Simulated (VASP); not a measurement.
# Ba3O (Pm-3m) in VASP: notebook, part 2 of 2

VASP 6.6.1. The steps go on from the part before.

**5. Relaxation of cell and atoms, PBE**

This run uses another cell than the first one, of 33.09 Å³/atom, 1.124 times its volume.

File INCAR:

```
SYSTEM = Ba3O
PREC = Accurate
ENCUT = 600
EDIFF = 1E-7
ISMEAR = 0
SIGMA = 0.1
LREAL = .False.
LASPH = .True.
NELM = 80
ALGO = Normal
ISIF = 3
LWAVE = .False.
LCHARG = .False.
GGA = PE
IBRION = 2
NSW = 100
EDIFFG = -0.01
```

File KPOINTS:

```
regular mesh
0
Gamma
  10 10 10
  0 0 0
```

File POSCAR:

```
Ba3O
1.0
    5.0963166571      0.0000000000      0.0000000000
    0.0000000000      5.0963166571      0.0000000000
    0.0000000000      0.0000000000      5.0963166571
Ba O
3 1
Direct
    0.0000000000      0.5000000000      0.5000000000
    0.5000000000      0.0000000000      0.5000000000
    0.5000000000      0.5000000000      0.0000000000
    0.0000000000      0.0000000000      0.0000000000
```

Launch:

```
cat potpaw_PBE.64/Ba_sv/POTCAR potpaw_PBE.64/O/POTCAR > POTCAR
mpirun -np 1 vasp_std > vasp.out
```

Wall time 14 min (1 thread of AMD EPYC 7R43 (Zen 3), shared host); peak memory 0.35 GiB.

Results (log left out):

| Quantity | Value |
| --- | --- |
| Free energy | -10.5738 eV |
| Relaxed volume | 35.20 Å³/atom |
| Relaxed cell | a = 5.202 Å, b = 5.202 Å, c = 5.202 Å, α = 90.00°, β = 90.00°, γ = 90.00° |
| Space group after relaxing (to 0.05 Å) | Pm-3m (No. 221) |
| Energy gained by relaxing | 5.0 meV/atom |
| Ionic steps | 3 |
| Pressure after relaxing | 0.0 GPa |

Step by step:
```
step  energy change (eV)  largest force (eV/Å)  pressure (GPa)  volume (Å³)
   1              0.0000                0.0000            0.81       132.36
   2             -0.0128                0.0000            0.47       135.58
   3             -0.0200                0.0000           -0.02       140.80
```

Final structure:
```yaml
crystal:
  lattice:
    - [5.20236, 0.00000, 0.00000]
    - [0.00000, 5.20236, 0.00000]
    - [0.00000, 0.00000, 5.20236]
  atoms:
    - { symbol: Ba, position: [0.00000, 0.50000, 0.50000] }
    - { symbol: Ba, position: [0.50000, 0.00000, 0.50000] }
    - { symbol: Ba, position: [0.50000, 0.50000, 0.00000] }
    - { symbol: O, position: [0.00000, 0.00000, 0.00000] }
```

Levels at points of the mesh, in eV from the Fermi level:
```csv
k point,band 16,band 17,band 18,band 19,band 20,band 21
"(0.00, 0.00, 0.00)",-2.11,-2.11,-1.33,-0.63,-0.63,-0.58
"(0.50, 0.00, 0.00)",-2.34,-0.95,-0.21,0.31,0.64,1.07
"(0.50, 0.50, 0.00)",-2.49,0.23,0.23,0.80,1.11,1.45
"(0.50, 0.50, 0.50)",-2.19,-0.82,-0.82,-0.82,-0.48,1.59
```

Caveat: the bands computed are all filled at some k points, so no gap is given; spin-orbit coupling is left out, which moves the levels of the heavy elements.

**6. Single point, PBE**

File INCAR:

```
SYSTEM = Ba3O
PREC     = Accurate       ! precision mode
ENCUT    = 910            ! plane-wave cutoff, eV
EDIFF    = 1E-6           ! SCF threshold, eV
ISMEAR   = 0              ! smearing method
SIGMA    = 0.1            ! smearing width, eV
LREAL    = .False.        ! projectors in reciprocal space
LASPH    = .True.         ! aspherical terms in the spheres
NELM     = 120            ! most SCF steps
ALGO     = Normal         ! electronic algorithm
ISIF     = 2              ! what is computed and relaxed
LWAVE    = .False.        ! write WAVECAR
LCHARG   = .False.        ! write CHGCAR
GGA      = PE             ! functional
NBANDS   = 26             ! bands
GGA_COMPAT= .False.
```

File KPOINTS:

```
Automatic mesh
0
Gamma
  4 4 4
  0 0 0
```

File POSCAR:

```
Ba3O
1.0
    4.9020516122      0.0000000000      0.0000000000
    0.0000000000      4.9020516122      0.0000000000
    0.0000000000      0.0000000000      4.9020516122
Ba O
3 1
Direct
    0.0000000000      0.5000000000      0.5000000000
    0.5000000000      0.0000000000      0.5000000000
    0.5000000000      0.5000000000      0.0000000000
    0.0000000000      0.0000000000      0.0000000000
```

Potentials or basis: VASP PAW PBE potentials, release 64 (Ba_sv, O_h).

Launch:

```
cat potpaw_PBE.64/Ba_sv/POTCAR potpaw_PBE.64/O_h/POTCAR > POTCAR
mpirun -np 1 vasp_std > vasp.out
```

OUTCAR:

```text
SYSTEM = Ba3O
   PREC = Accurate
   ENCUT = 910
   EDIFF = 1E-6
   ISMEAR = 0
   LREAL = .False.
   LASPH = .True.
   NELM = 120
   ISIF = 2
   GGA = PE

 ion  position               nearest neighbor table
   1  0.000  0.500  0.500-   2 3.47   3 3.47   3 3.47   2 3.47   2 3.47   3 3.47   3 3.47   2 3.47

   2  0.500  0.000  0.500-   1 3.47   3 3.47   3 3.47   1 3.47   3 3.47   3 3.47   1 3.47   1 3.47

   3  0.500  0.500  0.000-   1 3.47   2 3.47   1 3.47   2 3.47   2 3.47   2 3.47   1 3.47   1 3.47

   4  0.000  0.000  0.000-

  LATTYP: Found a simple cubic cell.
 ALAT       =     4.9020516122

  Lattice vectors:

 A1 = (   4.9020516122,   0.0000000000,   0.0000000000)
 A2 = (   0.0000000000,   4.9020516122,   0.0000000000)
 A3 = (   0.0000000000,   0.0000000000,   4.9020516122)

Analysis of symmetry for initial positions (statically):
=====================================================================
 Subroutine PRICEL returns:
 Original cell was already a primitive cell.

 Routine SETGRP: Setting up the symmetry group for a
 simple cubic supercell.

 Subroutine GETGRP returns: Found 48 space group operations
 (whereof 48 operations were pure point group operations)
 out of a pool of 48 trial point group operations.

The static configuration has the point symmetry O_h .

Analysis of symmetry for dynamics (positions and initial velocities):
=====================================================================
 Subroutine PRICEL returns:
 Original cell was already a primitive cell.

 Routine SETGRP: Setting up the symmetry group for a
 simple cubic supercell.

 Subroutine GETGRP returns: Found 48 space group operations
 (whereof 48 operations were pure point group operations)
 out of a pool of 48 trial point group operations.

The dynamic configuration has the point symmetry O_h .

 Subroutine INISYM returns: Found 48 space group operations
 (whereof 48 operations are pure point group operations),
 and found     1 'primitive' translations

----------------------------------------------------------------------------------------

                                     Primitive cell

  volume of cell :     117.7968

  direct lattice vectors                    reciprocal lattice vectors
     4.902051612  0.000000000  0.000000000     0.203996220  0.000000000  0.000000000
     0.000000000  4.902051612  0.000000000     0.000000000  0.203996220  0.000000000
     0.000000000  0.000000000  4.902051612     0.000000000  0.000000000  0.203996220

  length of vectors
     4.902051612  4.902051612  4.902051612     0.203996220  0.203996220  0.203996220

  position of ions in fractional coordinates (direct lattice)
     0.000000000  0.500000000  0.500000000
     0.500000000  0.000000000  0.500000000
     0.500000000  0.500000000  0.000000000
     0.000000000  0.000000000  0.000000000

  ion indices of the primitive-cell ions
   primitive index   ion index
                 1           1
                 2           2
                 3           3
                 4           4

----------------------------------------------------------------------------------------

 KPOINTS: Automatic mesh

Automatic generation of k-mesh.
 Grid dimensions read from file:
 generate k-points for:    4    4    4

 Generating k-lattice:

  Cartesian coordinates                     Fractional coordinates (reciprocal lattice)
     0.050999055  0.000000000  0.000000000     0.250000000  0.000000000  0.000000000
     0.000000000  0.050999055  0.000000000     0.000000000  0.250000000  0.000000000
     0.000000000  0.000000000  0.050999055     0.000000000  0.000000000  0.250000000

  Length of vectors
     0.050999055  0.050999055  0.050999055

  Shift w.r.t. Gamma in fractional coordinates (k-lattice)
     0.000000000  0.000000000  0.000000000

 Subroutine IBZKPT returns following result:
 ===========================================

 Found     10 irreducible k-points:

 Following reciprocal coordinates:
            Coordinates               Weight
  0.000000  0.000000  0.000000      1.000000
  0.250000  0.000000  0.000000      6.000000
  0.500000  0.000000  0.000000      3.000000
  0.250000  0.250000  0.000000     12.000000
  0.500000  0.250000  0.000000     12.000000
  0.500000  0.500000  0.000000      3.000000
  0.250000  0.250000  0.250000      8.000000
  0.500000  0.250000  0.250000     12.000000
  0.500000  0.500000  0.250000      6.000000
  0.500000  0.500000  0.500000      1.000000
   k-points           NKPTS =     10   k-points in BZ     NKDIM =     10   number of bands    NBANDS=     26
   number of dos      NEDOS =    301   number of ions     NIONS =      4
   total plane-waves  NPLWV = 110592
   dimension x,y,z NGX =    48 NGY =   48 NGZ =   48
   dimension x,y,z NGXF=    96 NGYF=   96 NGZF=   96
   ions per type =               3   1
   NGX,Y,Z   is equivalent  to a cutoff of  16.28, 16.28, 16.28 a.u.
   NGXF,Y,Z  is equivalent  to a cutoff of  32.56, 32.56, 32.56 a.u.
 SYSTEM =  Ba3O
   PREC   = accura    normal or accurate (medium, high low for compatibility)
   ISTART =      0    job   : 0-new  1-cont  2-samecut
   ICHARG =      2    charge: 1-file 2-atom 10-const
   ISPIN  =      1    spin polarized calculation?
   LNONCOLLINEAR =      F non collinear calculations
   LSORBIT =      F    spin-orbit coupling
   LASPH  =      T    aspherical Exc in radial PAW
   ENCUT  =  910.0 eV  66.88 Ry    8.18 a.u.  12.06 12.06 12.06*2*pi/ulx,y,z
   NELM   =    120;   NELMIN=  2; NELMDL= -5     # of ELM steps
   EDIFF  = 0.1E-05   stopping-criterion for ELM
   LREAL  =      F    real-space projection
   EDIFFG = 0.1E-04   stopping-criterion for IOM
   NSW    =      0    number of steps for IOM
   IBRION =     -1    ionic relax: 0-MD 1-quasi-New 2-CG
   NFREE  =      0    steps in history (QN), initial steepest desc. (CG)
   ISIF   =      2    stress and relaxation
   ISYM   =      2    0-nonsym 1-usesym 2-fastsym
   POTIM  = 0.5000    time-step for ionic-motion
   TEBEG  =    0.0;   TEEND  =   0.0 temperature during run
   PSTRESS=    0.0 pullay stress
   NELECT =      36.0000    total number of electrons
   NUPDOWN=      -1.0000    fix difference up-down
   EMIN   =  10.00;   EMAX   =-10.00  energy-range for DOS
   EFERMI =   0.00;   METHOD = LEGACY
   ISMEAR =     0;   SIGMA  =   0.10  broadening in eV -4-tet -1-fermi 0-gaus
   EFERMI_NEDOS =   21; number of points for ismear=-14 and -15
   IALGO  =     38    algorithm
   IMIX   =      4    mixing-type and parameters
     AMIX     =   0.40;   BMIX     =  1.00
     AMIX_MAG =   1.60;   BMIX_MAG =  1.00
  volume/ion in A,a.u.               =      29.45       198.73
  Fermi-wavevector in a.u.,A,eV,Ry     =   1.102718  2.083835 16.544506  1.215987
  Thomas-Fermi vector in A             =   2.239165
   LORBIT       =      0    0 simple, 1 ext, 2 COOP (PROOUT), +10 PAW based schemes
   GGA     = PE    functional components
   LHFCALC =     F    Hartree Fock is set to
   AEXX    =    0.0000 exact exchange contribution
   IVDW    =     0    specifies the selected vdW correction
   LEPSILON=     F    determine dielectric tensor
   LRPA    =     F    only Hartree local field effects (RPA)
 non-spin polarized calculation
 Gauss-broadening in eV      SIGMA  =   0.10
  energy-cutoff  :      910.00
  volume of cell :      117.80
 maximum number of plane-waves:      7400
   NGX = 25   NGY = 25   NGZ = 25

 number of electron      36.0000001 magnetization

 Free energy of the ion-electron system (eV)
  ---------------------------------------------------
  ext. energy  EPLUGINS =         0.00000000
  ---------------------------------------------------
  free energy    TOTEN  =       -10.23760924 eV

  energy without entropy =      -10.18826015  energy(sigma->0) =      -10.21293469

 E-fermi :   4.2608     XC(G=0):  -9.4007

 val. band max:        4.2306855668   @ k =   0.5000   0.5000   0.2500
 cond. band min:       4.2853688960   @ k =   0.2500   0.2500   0.0000
 fundamental gap:      0.0546833291
 Fermi energy:         4.2607647256

 k-point     1 :       0.0000    0.0000    0.0000
  band No.  band energies     occupation
      1     -24.9874      2.00000
      2     -24.2691      2.00000
      3     -24.2691      2.00000
      4     -12.6297      2.00000
      5     -11.0451      2.00000
      6     -11.0451      2.00000
[... 279 lines left out ...]
     25       7.7904      0.00000
     26       7.7904      0.00000

------------------------ aborting loop because EDIFF is reached ----------------------------------------

  FORCE on cell =-STRESS in cart. coord.  units (eV):
  Direction    XX          YY          ZZ          XY          YZ          ZX
  --------------------------------------------------------------------------------------
  -------------------------------------------------------------------------------------
  Total        2.9282096      2.9282096      2.9282096     -0.0000000     -0.0000000      0.0000000
  in kB       39.8271378     39.8271378     39.8271378     -0.0000000     -0.0000000      0.0000000
  external PRESSURE =      39.8271378 kB  Pullay stress =       0.0000000 kB

 VOLUME and BASIS-vectors are now :
 -----------------------------------------------------------------------------
  energy-cutoff  :      910.00
  volume of cell :      117.80
      direct lattice vectors                 reciprocal lattice vectors
     4.902051612  0.000000000  0.000000000     0.203996220  0.000000000  0.000000000
     0.000000000  4.902051612  0.000000000     0.000000000  0.203996220  0.000000000
     0.000000000  0.000000000  4.902051612     0.000000000  0.000000000  0.203996220

 POSITION                                       TOTAL-FORCE (eV/Angst)
 -----------------------------------------------------------------------------------
      0.00000      2.45103      2.45103         0.000000      0.000000      0.000000
      2.45103      0.00000      2.45103         0.000000      0.000000      0.000000
      2.45103      2.45103      0.00000         0.000000      0.000000      0.000000
      0.00000      0.00000      0.00000         0.000000      0.000000      0.000000
 -----------------------------------------------------------------------------------
    total drift:                                0.000000     -0.000000     -0.000000

  FREE ENERGIE OF THE ION-ELECTRON SYSTEM (eV)
  ---------------------------------------------------
  free  energy   TOTEN  =       -10.2376092420 eV

  energy  without entropy=      -10.1882601478  energy(sigma->0) =      -10.21293469
```

It took 66 s on 1 thread of Intel Xeon Platinum 8259CL at 2.50GHz (Skylake/Cascade Lake), shared host; peak memory 0.35 GiB.

Results:

```
Free energy            : -10.2376 eV
Pressure               : 4.0 GPa
Band gap on the k mesh : zero (band 18 reaches 4.64 eV, above the bottom of band 19 at 3.37 eV)
```

Caveat: the cutoff is under 1.25 times the usual one of these potentials, so pressure, stress and relaxed cells hold a basis-set (Pulay) error; spin-orbit coupling is left out, which moves the levels of the heavy elements.

**7. Summary**

```csv
task,potentials or basis,cell,k mesh,cutoff (eV),second run,gap on the mesh (eV),pressure (GPa),relaxed volume (Å³/atom)
single point,"VASP PAW PBE potentials, release 64 (Ba_sv, O)","a = 4.902 Å, 4 atoms",4 × 4 × 4,520,-,none,4.0,-
single point,"VASP PAW PBE potentials, release 64 (Ba_sv, O)","a = 5.096 Å, 4 atoms",10 × 10 × 10,520,-,none,0.7,-
relaxation of cell and atoms,"VASP PAW PBE potentials, release 64 (Ba_sv, O)","relaxed from a = 4.902 Å, 4 atoms",10 × 10 × 10,600,-,-,0.0,35.14
relaxation of cell and atoms,"VASP PAW PBE potentials, release 64 (Ba_sv, O)","relaxed from a = 5.096 Å, 4 atoms",10 × 10 × 10,600,-,-,0.0,35.20
single point,"VASP PAW PBE potentials, release 64 (Ba_sv, O_h)","a = 4.902 Å, 4 atoms",4 × 4 × 4,910,hard_potentials,none,4.0,-
```

Alike in all rows: level PBE; no spin polarisation; smearing gaussian 0.1 eV.

Caveats: spin-orbit coupling is left out, which moves the levels of the heavy elements; the bands computed are all filled at some k points, so no gap is given (some runs); the volume moved by over 15 % at a fixed basis, so the end points are rough (some runs); the cutoff is under 1.25 times the usual one of these potentials, so pressure, stress and relaxed cells hold a basis-set (Pulay) error (some runs).

Absolute energies hang on the potentials; compare differences alone.

The «fundamental gap» in VASP's log is the distance between the sampled levels on either side of the Fermi energy, which even a metal has on a finite mesh.

A second look at the settings:

There is a warning in the output of some of the VASP runs behind these results:

```
Your highest band is occupied at some k-points! Unless you are
performing a calculation for an insulator or semiconductor, without
unoccupied bands, you have included TOO FEW BANDS!! Please increase
the parameter NBANDS in file INCAR to ensure that the highest band
is unoccupied at all k-points. It is always recommended to include
a few unoccupied bands to accelerate the convergence of
molecular-dynamics runs (even for insulators or semiconductors),
since the presence of unoccupied bands improves wavefunction
prediction and helps to suppress 'band-crossings'.
```

With so few bands the highest one wasn't always empty. A run without an empty band can't tell whether further states should be occupied, and if they should, its results are off.

The runs in the next table were repeated with the change shown and all else as before. The warning no longer appears. No other runs are compared here.

| run | change | quantity | first run | second run |
| --- | --- | --- | --- | --- |
| step 5: Ba3O, PBE, 10×10×10 mesh, input cell of 33.09 Å³ per atom | NBANDS default → 31 | energy per atom, σ → 0 (eV) | -2.6403 | -2.6448 |
| Ba3O, PBE, 10×10×10 mesh, input cell of 29.45 Å³ per atom; its input isn't in this part, but step 7 uses its results | NBANDS default → 31 | relaxed volume per atom (Å³) | 35.14 | 34.94 |

As far as this setting goes, the second runs' values are the better ones. But at least one second run ends far from its input cell, whose plane waves it kept, so it should be relaxed again from there. The other settings and the input cells are as before, and weren't tested. What the text above works out from the first values needs another look.

All runs used VASP 6.6.1, the later ones in a build with local bug fixes that don't change this comparison. The second runs took 6.6 min to 11 min each on one core of an Intel Xeon, on a shared host.
